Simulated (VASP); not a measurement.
Cr:

```xyz
4
Lattice="2.4883 -1.6446 0.0000 2.4883 1.6446 0.0000 0.0000 0.0000 6.7087" Properties=species:S:1:pos:R:3 pbc="T T T"
Cr    2.4883   -1.1512    0.7849
Cr    2.4883   -0.4934    4.1393
Cr    2.4883    1.1512    5.9238
Cr    2.4883    0.4934    2.5694
```

| Item | Value |
| --- | --- |
| Program | VASP 6.6.1 |
| Task | relaxation of cell and atoms |
| Functional | PBE |
| Potentials or basis | VASP PAW PBE potentials, release 64 (Cr_pv) |
| Cutoff | 600 eV |
| k mesh | 6 × 6 × 4 |
| Occupations | gaussian, width 0.1 eV |
| Spin | no spin polarisation |

At the start: pressure -4.6 GPa; volume 13.73 Å³/atom.

**Question.** Where does the relaxation end?

**Answer.** Over 18 steps the energy falls by 978.0 meV/atom and the volume is 11.49 Å³/atom (-16.3 %); space group Im-3m (No. 229, to 0.05 Å).

Step by step:
```
step  energy change (eV)  largest force (eV/Å)  pressure (GPa)  volume (Å³)
   1              0.0000                2.4903           -4.58        54.91
   2             -2.2666                0.8882          -13.61        51.21
   3             -2.5183                1.4712           -7.40        49.37
   4             -3.4280                1.1894           18.47        43.59
   5             -3.4272                1.1653           19.51        43.43
   6             -3.6882                0.3624            6.08        45.19
   7             -3.7327                0.3389            8.71        44.71
   8             -3.8305                0.3159           -2.72        46.55
   9             -3.8307                0.3157           -3.04        46.62
  10             -3.8639                0.2892           -1.24        46.25
  11             -3.8755                0.2663            0.79        45.89
  12             -3.8756                0.2645            1.11        45.85
  13             -3.8860                0.2203           -0.24        46.06
  14             -3.8928                0.1577           -2.19        46.40
  15             -3.9003                0.1263           -1.27        46.22
  16             -3.9087                0.0533            1.49        45.72
  17             -3.9117                0.0219            0.35        45.91
  18             -3.9119                0.0200            0.04        45.96
```

Final structure:
```
CELL_PARAMETERS angstrom
2.00448 -1.41930 0.00000
2.00448 1.41930 0.00000
0.00000 0.00000 8.07717
ATOMIC_POSITIONS crystal
Cr 0.74870 0.25130 0.12493
Cr 0.75130 0.24870 0.62493
Cr 0.25130 0.74870 0.87507
Cr 0.24870 0.75130 0.37507
```

Caveat: the k points lie up to 0.45 Å⁻¹ apart in the final cell; the volume moved by over 15 % at a fixed basis, so the end points are rough; the run has no spin polarisation.

Cost: the PBE cell relaxation behind this (4 atoms in its input) took 12 min of wall time on one MPI rank of Intel Xeon Platinum 8375C (Ice Lake). The command was `mpirun -np 1 vasp_std > vasp.out`. The host was shared with other jobs, which can slow a run.

Follow-up:

There is a warning in the output of the VASP run above:

```
Your highest band is occupied at some k-points! Unless you are
performing a calculation for an insulator or semiconductor, without
unoccupied bands, you have included TOO FEW BANDS!! Please increase
the parameter NBANDS in file INCAR to ensure that the highest band
is unoccupied at all k-points. It is always recommended to include
a few unoccupied bands to accelerate the convergence of
molecular-dynamics runs (even for insulators or semiconductors),
since the presence of unoccupied bands improves wavefunction
prediction and helps to suppress 'band-crossings'.
```

With 28 bands the highest one wasn't always empty. A run without an empty band can't tell whether further states should be occupied, and if they should, its results are off.

The run was repeated with this line in the INCAR, all else as before:

```
NBANDS = 40
```

The warning no longer appears.

|  | first run | second run |
| --- | --- | --- |
| relaxed volume per atom (Å³) | 11.49 | 11.49 |
| relaxed length of the third cell vector (Å) | 8.077 | 8.080 |

Here the values hardly move, which could only be known by checking.

Both runs used VASP 6.6.1, the later one in a build with local bug fixes. The second took 6.2 min on one core of an Intel Xeon 6975P-C, on a shared host.
